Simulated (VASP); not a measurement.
# MgC2 (P4_2/mnm) in VASP: a series of runs

MgC2 is run at these levels: LDA, PBE, revPBE, BLYP; tasks: single point, relaxation of cell and atoms.

Program: VASP 6.6.1. These are calculated values, not measurements. Logs are shortened: lines on timing, memory, paths and dates and some standing lists are left out, and cuts for length are marked.

## 1. The cell of the first run

Symmetry: P4_2/mnm, No. 136, tetragonal system. The conventional cell has a = 3.720 Å, b = 3.720 Å, c = 4.474 Å, α = 90.00°, β = 90.00°, γ = 90.00°. Mg (site symmetry mmm) has 10 C at 2.02 to 2.70 Å within 2.8 Å. C (site symmetry m2m) has 1 C at 1.23 Å within 1.6 Å.

## 2. Single point, LDA

File INCAR:

```
SYSTEM = MgC2
ALGO = Normal
EDIFF = 1E-6
ENCUT = 600
GGA = CA
GGA_COMPAT = .False.
ISIF = 2
ISMEAR = -1
LASPH = .True.
LCHARG = .False.
LREAL = .False.
LWAVE = .False.
NBANDS = 27
NELM = 120
PREC = Accurate
SIGMA = 0.05
```

File KPOINTS:

```
k-points
0
Gamma
  5 5 5
  0 0 0
```

File POSCAR:

```
MgC2
1.0
    3.7201398572      0.0000000000      0.0000000000
    0.0000000000      3.7201398572      0.0000000000
    0.0000000000      0.0000000000      4.4738001684
Mg C
2 4
Direct
    0.0000000000      0.0000000000      0.5000000000
    0.5000000000      0.5000000000      0.0000000000
    0.3831073932      0.6168926068      0.5000000000
    0.1168926068      0.1168926068      0.0000000000
    0.6168926068      0.3831073932      0.5000000000
    0.8831073932      0.8831073932      0.0000000000
```

Potentials or basis: VASP PAW LDA potentials, release 64 (Mg_sv, C).

Launch:

```bash
$ cat potpaw_LDA.64/Mg_sv/POTCAR potpaw_LDA.64/C/POTCAR > POTCAR
$ mpirun -np 1 vasp_std > vasp.out
```

OUTCAR:

```text
SYSTEM = MgC2
   EDIFF = 1E-6
   ENCUT = 600
   GGA = CA
   ISIF = 2
   ISMEAR = -1
   LASPH = .True.
   LREAL = .False.
   NELM = 120
   PREC = Accurate

 ion  position               nearest neighbor table
   1  0.000  0.000  0.500-   3 2.02   5 2.02
   2  0.500  0.500  0.000-   4 2.02   6 2.02
   3  0.383  0.617  0.500-   5 1.23   1 2.02
   4  0.117  0.117  0.000-   6 1.23   2 2.02
   5  0.617  0.383  0.500-   3 1.23   1 2.02
   6  0.883  0.883  0.000-   4 1.23   2 2.02

  LATTYP: Found a simple tetragonal cell.
 ALAT       =     3.7201398572
 C/A-ratio  =     1.2025892413

  Lattice vectors:

 A1 = (   3.7201398572,   0.0000000000,   0.0000000000)
 A2 = (   0.0000000000,   3.7201398572,   0.0000000000)
 A3 = (   0.0000000000,   0.0000000000,   4.4738001684)

Analysis of symmetry for initial positions (statically):
=====================================================================
 Subroutine PRICEL returns:
 Original cell was already a primitive cell.

 Routine SETGRP: Setting up the symmetry group for a
 simple tetragonal supercell.

 Subroutine GETGRP returns: Found 16 space group operations
 (whereof  8 operations were pure point group operations)
 out of a pool of 16 trial point group operations.

The static configuration has the point symmetry D_2h.
 The point group associated with its full space group is D_4h.

Analysis of symmetry for dynamics (positions and initial velocities):
=====================================================================
 Subroutine PRICEL returns:
 Original cell was already a primitive cell.

 Routine SETGRP: Setting up the symmetry group for a
 simple tetragonal supercell.

 Subroutine GETGRP returns: Found 16 space group operations
 (whereof  8 operations were pure point group operations)
 out of a pool of 16 trial point group operations.

The dynamic configuration has the point symmetry D_2h.
 The point group associated with its full space group is D_4h.

 Subroutine INISYM returns: Found 16 space group operations
 (whereof  8 operations are pure point group operations),
 and found     1 'primitive' translations

----------------------------------------------------------------------------------------

                                     Primitive cell

  volume of cell :      61.9149

  direct lattice vectors                    reciprocal lattice vectors
     3.720139857  0.000000000  0.000000000     0.268807098  0.000000000  0.000000000
     0.000000000  3.720139857  0.000000000     0.000000000  0.268807098  0.000000000
     0.000000000  0.000000000  4.473800168     0.000000000  0.000000000  0.223523618

  length of vectors
     3.720139857  3.720139857  4.473800168     0.268807098  0.268807098  0.223523618

  position of ions in fractional coordinates (direct lattice)
     0.000000000  0.000000000  0.500000000
     0.500000000  0.500000000  0.000000000
     0.383107393  0.616892607  0.500000000
     0.116892607  0.116892607  0.000000000
     0.616892607  0.383107393  0.500000000
     0.883107393  0.883107393  0.000000000

  ion indices of the primitive-cell ions
   primitive index   ion index
                 1           1
                 2           2
                 3           3
                 4           4
                 5           5
                 6           6

----------------------------------------------------------------------------------------

 KPOINTS: k-points

Automatic generation of k-mesh.
 Grid dimensions read from file:
 generate k-points for:    5    5    5

 Generating k-lattice:

  Cartesian coordinates                     Fractional coordinates (reciprocal lattice)
     0.053761420  0.000000000  0.000000000     0.200000000  0.000000000  0.000000000
     0.000000000  0.053761420  0.000000000     0.000000000  0.200000000  0.000000000
     0.000000000  0.000000000  0.044704724     0.000000000  0.000000000  0.200000000

  Length of vectors
     0.053761420  0.053761420  0.044704724

  Shift w.r.t. Gamma in fractional coordinates (k-lattice)
     0.000000000  0.000000000  0.000000000

 Subroutine IBZKPT returns following result:
 ===========================================

 Found     18 irreducible k-points:

 Following reciprocal coordinates:
            Coordinates               Weight
  0.000000  0.000000  0.000000      1.000000
  0.200000  0.000000  0.000000      4.000000
  0.400000  0.000000  0.000000      4.000000
  0.200000  0.200000  0.000000      4.000000
  0.400000  0.200000  0.000000      8.000000
  0.400000  0.400000  0.000000      4.000000
[... 10 lines left out ...]
  0.400000  0.200000  0.400000     16.000000
  0.400000  0.400000  0.400000      8.000000
   k-points           NKPTS =     18   k-points in BZ     NKDIM =     18   number of bands    NBANDS=     27
   number of dos      NEDOS =    301   number of ions     NIONS =      6
   total plane-waves  NPLWV =  32400
   dimension x,y,z NGX =    30 NGY =   30 NGZ =   36
   dimension x,y,z NGXF=    60 NGYF=   60 NGZF=   72
   ions per type =               2   4
   NGX,Y,Z   is equivalent  to a cutoff of  13.41, 13.41, 13.38 a.u.
   NGXF,Y,Z  is equivalent  to a cutoff of  26.81, 26.81, 26.76 a.u.
 SYSTEM =  MgC2
   PREC   = accura    normal or accurate (medium, high low for compatibility)
   ISTART =      0    job   : 0-new  1-cont  2-samecut
   ICHARG =      2    charge: 1-file 2-atom 10-const
   ISPIN  =      1    spin polarized calculation?
   LNONCOLLINEAR =      F non collinear calculations
   LSORBIT =      F    spin-orbit coupling
   LASPH  =      T    aspherical Exc in radial PAW
   ENCUT  =  600.0 eV  44.10 Ry    6.64 a.u.   7.43  7.43  8.94*2*pi/ulx,y,z
   NELM   =    120;   NELMIN=  2; NELMDL= -5     # of ELM steps
   EDIFF  = 0.1E-05   stopping-criterion for ELM
   LREAL  =      F    real-space projection
   EDIFFG = 0.1E-04   stopping-criterion for IOM
   NSW    =      0    number of steps for IOM
   IBRION =     -1    ionic relax: 0-MD 1-quasi-New 2-CG
   NFREE  =      0    steps in history (QN), initial steepest desc. (CG)
   ISIF   =      2    stress and relaxation
   ISYM   =      2    0-nonsym 1-usesym 2-fastsym
   POTIM  = 0.5000    time-step for ionic-motion
   TEBEG  =    0.0;   TEEND  =   0.0 temperature during run
   PSTRESS=    0.0 pullay stress
   NELECT =      36.0000    total number of electrons
   NUPDOWN=      -1.0000    fix difference up-down
   EMIN   =  10.00;   EMAX   =-10.00  energy-range for DOS
   EFERMI =   0.00;   METHOD = LEGACY
   ISMEAR =    -1;   SIGMA  =   0.05  broadening in eV -4-tet -1-fermi 0-gaus
   EFERMI_NEDOS =   21; number of points for ismear=-14 and -15
   IALGO  =     38    algorithm
   IMIX   =      4    mixing-type and parameters
     AMIX     =   0.40;   BMIX     =  1.00
     AMIX_MAG =   1.60;   BMIX_MAG =  1.00
  volume/ion in A,a.u.               =      10.32        69.64
  Fermi-wavevector in a.u.,A,eV,Ry     =   1.366398  2.582118 25.402678  1.867044
  Thomas-Fermi vector in A             =   2.492542
   LORBIT       =      0    0 simple, 1 ext, 2 COOP (PROOUT), +10 PAW based schemes
   GGA     = CA    functional components
   LHFCALC =     F    Hartree Fock is set to
   AEXX    =    0.0000 exact exchange contribution
   IVDW    =     0    specifies the selected vdW correction
   LEPSILON=     F    determine dielectric tensor
   LRPA    =     F    only Hartree local field effects (RPA)
 non-spin polarized calculation
  energy-cutoff  :      600.00
  volume of cell :       61.91
 maximum number of plane-waves:      2102
 NGX is ok and might be reduce to    30
   NGX = 15   NGY = 15   NGZ = 17

 number of electron      35.9999916 magnetization

 Free energy of the ion-electron system (eV)
  ---------------------------------------------------
  ext. energy  EPLUGINS =         0.00000000
  ---------------------------------------------------
  free energy    TOTEN  =       -40.35452661 eV

  energy without entropy =      -40.35452660  energy(sigma->0) =      -40.35452661

 E-fermi :   3.2291     XC(G=0): -11.0536

 val. band max:        2.3881071114   @ k =   0.2000   0.2000   0.0000
 cond. band min:       3.9603082790   @ k =   0.0000   0.0000   0.0000
 fundamental gap:      1.5722011676
 Fermi energy:         3.2291326199

 k-point     1 :       0.0000    0.0000    0.0000
  band No.  band energies     occupation
      1     -69.5422      2.00000
      2     -69.5403      2.00000
      3     -37.0962      2.00000
      4     -37.0962      2.00000
      5     -37.0770      2.00000
      6     -37.0634      2.00000
[... 19 lines left out ...]
     26      14.3826      0.00000
     27      16.1489      0.00000

 k-point     2 :       0.2000    0.0000    0.0000
  band No.  band energies     occupation
      1     -69.5418      2.00000
      2     -69.5405      2.00000
      3     -37.0968      2.00000
      4     -37.0967      2.00000
      5     -37.0756      2.00000
      6     -37.0646      2.00000
[... 19 lines left out ...]
     26      13.8073      0.00000
     27      15.0510      0.00000

 k-point     3 :       0.4000    0.0000    0.0000
  band No.  band energies     occupation
      1     -69.5412      2.00000
      2     -69.5408      2.00000
      3     -37.0976      2.00000
      4     -37.0975      2.00000
      5     -37.0720      2.00000
      6     -37.0678      2.00000
[... 19 lines left out ...]
     26      13.7182      0.00000
     27      14.1206      0.00000

 k-point     4 :       0.2000    0.2000    0.0000
  band No.  band energies     occupation
      1     -69.5416      2.00000
      2     -69.5407      2.00000
      3     -37.0973      2.00000
      4     -37.0972      2.00000
      5     -37.0745      2.00000
      6     -37.0655      2.00000
[... 19 lines left out ...]
     26      14.4725      0.00000
     27      15.4729      0.00000

 k-point     5 :       0.4000    0.2000    0.0000
  band No.  band energies     occupation
      1     -69.5412      2.00000
      2     -69.5409      2.00000
      3     -37.0982      2.00000
      4     -37.0981      2.00000
      5     -37.0716      2.00000
      6     -37.0682      2.00000
[... 19 lines left out ...]
     26      14.6378      0.00000
     27      15.2626      0.00000

 k-point     6 :       0.4000    0.4000    0.0000
  band No.  band energies     occupation
      1     -69.5411      2.00000
      2     -69.5409      2.00000
      3     -37.0992      2.00000
      4     -37.0991      2.00000
      5     -37.0703      2.00000
      6     -37.0690      2.00000
[... 264 lines left out ...]
      1     -69.5411      2.00000
      2     -69.5410      2.00000
      3     -37.0983      2.00000
      4     -37.0982      2.00000
      5     -37.0707      2.00000
      6     -37.0694      2.00000
[... 19 lines left out ...]
     26      15.0434      0.00000
     27      15.2328      0.00000

 k-point    16 :       0.2000    0.2000    0.4000
  band No.  band energies     occupation
      1     -69.5412      2.00000
      2     -69.5410      2.00000
      3     -37.0979      2.00000
      4     -37.0972      2.00000
      5     -37.0719      2.00000
      6     -37.0689      2.00000
[... 19 lines left out ...]
     26      14.8848      0.00000
     27      15.7389      0.00000

 k-point    17 :       0.4000    0.2000    0.4000
  band No.  band energies     occupation
      1     -69.5411      2.00000
      2     -69.5410      2.00000
      3     -37.0988      2.00000
      4     -37.0983      2.00000
      5     -37.0708      2.00000
      6     -37.0695      2.00000
[... 19 lines left out ...]
     26      14.5584      0.00000
     27      15.9039      0.00000

 k-point    18 :       0.4000    0.4000    0.4000
  band No.  band energies     occupation
      1     -69.5411      2.00000
      2     -69.5410      2.00000
      3     -37.0992      2.00000
      4     -37.0989      2.00000
      5     -37.0705      2.00000
      6     -37.0700      2.00000
[... 19 lines left out ...]
     26      14.8342      0.00000
     27      15.1310      0.00000

------------------------ aborting loop because EDIFF is reached ----------------------------------------

  FORCE on cell =-STRESS in cart. coord.  units (eV):
  Direction    XX          YY          ZZ          XY          YZ          ZX
  --------------------------------------------------------------------------------------
  -------------------------------------------------------------------------------------
  Total        7.8630932      7.8630932      7.7615998      0.0000000      0.0000000      0.0000000
  in kB      203.4739847    203.4739847    200.8476296      0.0000000      0.0000000      0.0000000
  external PRESSURE =     202.5985330 kB  Pullay stress =       0.0000000 kB

 VOLUME and BASIS-vectors are now :
 -----------------------------------------------------------------------------
  energy-cutoff  :      600.00
  volume of cell :       61.91
      direct lattice vectors                 reciprocal lattice vectors
     3.720139857  0.000000000  0.000000000     0.268807098  0.000000000  0.000000000
     0.000000000  3.720139857  0.000000000     0.000000000  0.268807098  0.000000000
     0.000000000  0.000000000  4.473800168     0.000000000  0.000000000  0.223523618

 POSITION                                       TOTAL-FORCE (eV/Angst)
 -----------------------------------------------------------------------------------
      0.00000      0.00000      2.23690        -0.000000     -0.000000      0.000000
      1.86007      1.86007      0.00000        -0.000000     -0.000000      0.000000
      1.42521      2.29493      2.23690        -0.052555      0.052555     -0.000000
      0.43486      0.43486      0.00000         0.052555      0.052555     -0.000000
      2.29493      1.42521      2.23690         0.052555     -0.052555      0.000000
      3.28528      3.28528      0.00000        -0.052555     -0.052555      0.000000
 -----------------------------------------------------------------------------------
    total drift:                               -0.000000      0.000000     -0.000000

  FREE ENERGIE OF THE ION-ELECTRON SYSTEM (eV)
  ---------------------------------------------------
  free  energy   TOTEN  =       -40.3545266148 eV

  energy  without entropy=      -40.3545266023  energy(sigma->0) =      -40.35452661
```

Wall time 19 s (1 thread of AMD EPYC 9R45 (Zen 5), shared host); peak memory 0.13 GiB.

Results:

| Item | Value |
| --- | --- |
| Free energy | -40.3545 eV |
| Pressure | 20.3 GPa |
| Largest force | 0.074 eV/Å |
| Band gap on the k mesh | 1.57 eV (least direct gap 1.89 eV) |

Forces on the atoms (eV/Å):
```
Mg   0.000  0.000  0.000
Mg   0.000  0.000  0.000
C   -0.053  0.053  0.000
C    0.053  0.053  0.000
C    0.053 -0.053  0.000
C   -0.053 -0.053  0.000
```

Stress tensor (GPa, compression positive):
```
20.35  0.00  0.00
 0.00 20.35  0.00
 0.00  0.00 20.08
```

Levels at points of the mesh, in eV from the valence-band top:
| k point | band 14 | band 15 | band 16 | band 17 | band 18 | band 19 | band 20 | band 21 | band 22 | band 23 |
| --- | --- | --- | --- | --- | --- | --- | --- | --- | --- | --- |
| (0.00, 0.00, 0.00) | -3.20 | -1.46 | -0.59 | -0.32 | -0.32 | 1.57 | 5.29 | 5.29 | 5.29 | 7.90 |

Caveat: the cutoff is under 1.25 times the usual one of these potentials, so pressure, stress and relaxed cells hold a basis-set (Pulay) error; the cell stands under pressure; an odd mesh through Γ misses points on the zone boundary, where band edges can lie.

## 3. Single point, PBE

This run uses another cell than the first one, of 12.84 Å³/atom.

File INCAR:

```
PREC = Accurate ; ENCUT = 600
EDIFF = 1E-6 ; ISMEAR = -1
SIGMA = 0.05 ; LREAL = False
LASPH = True ; NELM = 120
ALGO = Normal ; ISIF = 2
LWAVE = False ; LCHARG = False
GGA = PE ; NBANDS = 27
GGA_COMPAT = False
```

File KPOINTS:

```
Automatic mesh
0
Gamma
  5 5 5
```

File POSCAR:

```
MgC2
1.0
    3.9507770000      0.0000000000      0.0000000000
    0.0000000000      3.9507770000      0.0000000000
    0.0000000000      0.0000000000      4.9372181100
Mg C
2 4
Direct
    0.0000000000      0.0000000000      0.5000000000
    0.5000000000      0.5000000000      0.0000000000
    0.3876550000      0.6123450000      0.5000000000
    0.1123450000      0.1123450000      0.0000000000
    0.6123450000      0.3876550000      0.5000000000
    0.8876550000      0.8876550000      0.0000000000
```

Potentials or basis: VASP PAW PBE potentials, release 64 (Mg_sv, C).

Launch:

```bash
$ cat potpaw_PBE.64/Mg_sv/POTCAR potpaw_PBE.64/C/POTCAR > POTCAR
$ mpirun -np 1 vasp_std > vasp.out
```

It took 18 s on 1 thread of Intel Xeon 6975P-C (Granite Rapids), shared host; peak memory 0.2 GiB.

The run converged. Its results:

```
Free energy            : -37.4145 eV
Pressure               : 0.2 GPa
Largest force          : 0.041 eV/Å
Band gap on the k mesh : 2.60 eV (least direct gap 2.91 eV)
```

Forces in eV/Å, atoms in the order of the input:
```
Mg   0.000  0.000  0.000
Mg   0.000  0.000  0.000
C    0.029 -0.029  0.000
C   -0.029 -0.029  0.000
C   -0.029  0.029  0.000
C    0.029  0.029  0.000
```

Stress tensor (GPa, compression positive):
```
-0.09  0.00  0.00
 0.00 -0.09  0.00
 0.00  0.00  0.83
```

Levels at points of the mesh, in eV from the valence-band top:
```
           k point  band 16  band 17  band 18  band 19  band 20  band 21
(0.00, 0.00, 0.00)    -0.40    -0.31    -0.31     2.60     5.34     5.61
```

Caveat: the cutoff is under 1.25 times the usual one of these potentials, so pressure, stress and relaxed cells hold a basis-set (Pulay) error; an odd mesh through Γ misses points on the zone boundary, where band edges can lie.

(Part 1 of 2 ends here.)

A closer look at the VASP input:

There is a fault in the input of some of the VASP runs behind these results. With these potentials the plane-wave cutoff is too low for an accurate stress. An incomplete basis shows most in the stress, where it acts as a false pressure (Pulay stress), and so also in a relaxed cell. The usual choice for stresses is about 1.3 times the largest ENMAX.

Each run in the table below was done again with the change shown and all else as before. No other runs are compared here.

| run | change | quantity | first run | second run |
| --- | --- | --- | --- | --- |
| MgC2, LDA, 5×5×5 mesh, Mg_sv | ENCUT 600 → 650 | pressure (GPa) | 20.26 | 20.01 |
| MgC2, PBE, 5×5×5 mesh, Mg_sv | ENCUT 600 → 650 | gap on the k mesh (eV) | 2.60 | 2.60 |

As far as this setting goes, the second runs' values are the better ones. The other settings and the input cells are as before, and weren't tested. What the text above works out from the first values needs another look.

All runs used VASP 6.6.1, the later ones in a build with local bug fixes that don't change this comparison. The second runs took 20 s to 45 s each on one core of an Intel Xeon, on a shared host.
